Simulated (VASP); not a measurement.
Crystal: SiW2.

```
Si W
1.0
     0.00000    2.83882    2.83882
     2.83882    0.00000    2.83882
     2.83882    2.83882    0.00000
Si W
1 2
Cartesian
  0.0000 0.0000 0.0000
  1.4194 1.4194 1.4194
  4.2582 4.2582 4.2582
```

The cell was generated, and may not be a known phase.

- Program: VASP 6.6.1
- Task: relaxation of cell and atoms
- Functional: PBE
- Potentials or basis: VASP PAW PBE potentials, release 64 (Si, W_sv)
- Cutoff: 500 eV
- k mesh: 6 × 6 × 6
- Occupations: gaussian, width 0.2 eV
- Spin: no spin polarisation

At the start: pressure 24.7 GPa; volume 15.25 Å³/atom.

Task: Where does the relaxation end?

Result: Over 4 steps the energy falls by 106.9 meV/atom and the volume is 16.77 Å³/atom (+10.0 %); space group Fm-3m (No. 225, to 0.1 Å) before and after.

Step by step:
| step | energy change (eV) | largest force (eV/Å) | pressure (GPa) | volume (Å³) |
| --- | --- | --- | --- | --- |
| 1 | 0.0000 | 0.0000 | 24.75 | 45.76 |
| 2 | 1.1706 | 0.0000 | -30.08 | 63.20 |
| 3 | -0.3187 | 0.0000 | -1.67 | 50.66 |
| 4 | -0.3208 | 0.0000 | -0.19 | 50.31 |

Final structure:
```cif
data_structure
_symmetry_space_group_name_H-M 'P 1'
_symmetry_Int_Tables_number 1
_cell_length_a 4.1437
_cell_length_b 4.1437
_cell_length_c 4.1437
_cell_angle_alpha 60.000
_cell_angle_beta 60.000
_cell_angle_gamma 60.000
_cell_volume 50.31
loop_
_atom_site_label
_atom_site_type_symbol
_atom_site_fract_x
_atom_site_fract_y
_atom_site_fract_z
_atom_site_occupancy
Si1 Si 0.00000 0.00000 0.00000 1
W1 W 0.25000 0.25000 0.25000 1
W2 W 0.75000 0.75000 0.75000 1
```

Caveat: the highest band isn't always empty, so the run may have too few bands.

Run time: the PBE cell relaxation behind this (3 atoms in its input) needed 80 s of wall time on one MPI rank of Intel Xeon 8481C. The command was `mpirun -np 1 vasp_std > vasp.out`. The host was shared with other jobs.

Refining the calculation:

There is a warning in the output of the VASP run above:

```
Your highest band is occupied at some k-points! Unless you are
performing a calculation for an insulator or semiconductor, without
unoccupied bands, you have included TOO FEW BANDS!! Please increase
the parameter NBANDS in file INCAR to ensure that the highest band
is unoccupied at all k-points. It is always recommended to include
a few unoccupied bands to accelerate the convergence of
molecular-dynamics runs (even for insulators or semiconductors),
since the presence of unoccupied bands improves wavefunction
prediction and helps to suppress 'band-crossings'.
```

With 20 bands the highest one wasn't always empty. A run without an empty band can't tell whether further states should be occupied, and if they should, its results are off.

The run was repeated with this line in the INCAR, and nothing else changed:

```
NBANDS = 28
```

The warning no longer appears.

|  | first run | second run |
| --- | --- | --- |
| relaxed volume per atom (Å³) | 16.77 | 16.77 |
| relaxed length of the first cell vector (Å) | 4.144 | 4.144 |

Here the values hardly move, which could only be known by checking.

Both runs used VASP 6.6.1, the later one in a build with local bug fixes. The second took 58 s on one core of an Intel Xeon Platinum 8375C, on a shared host.
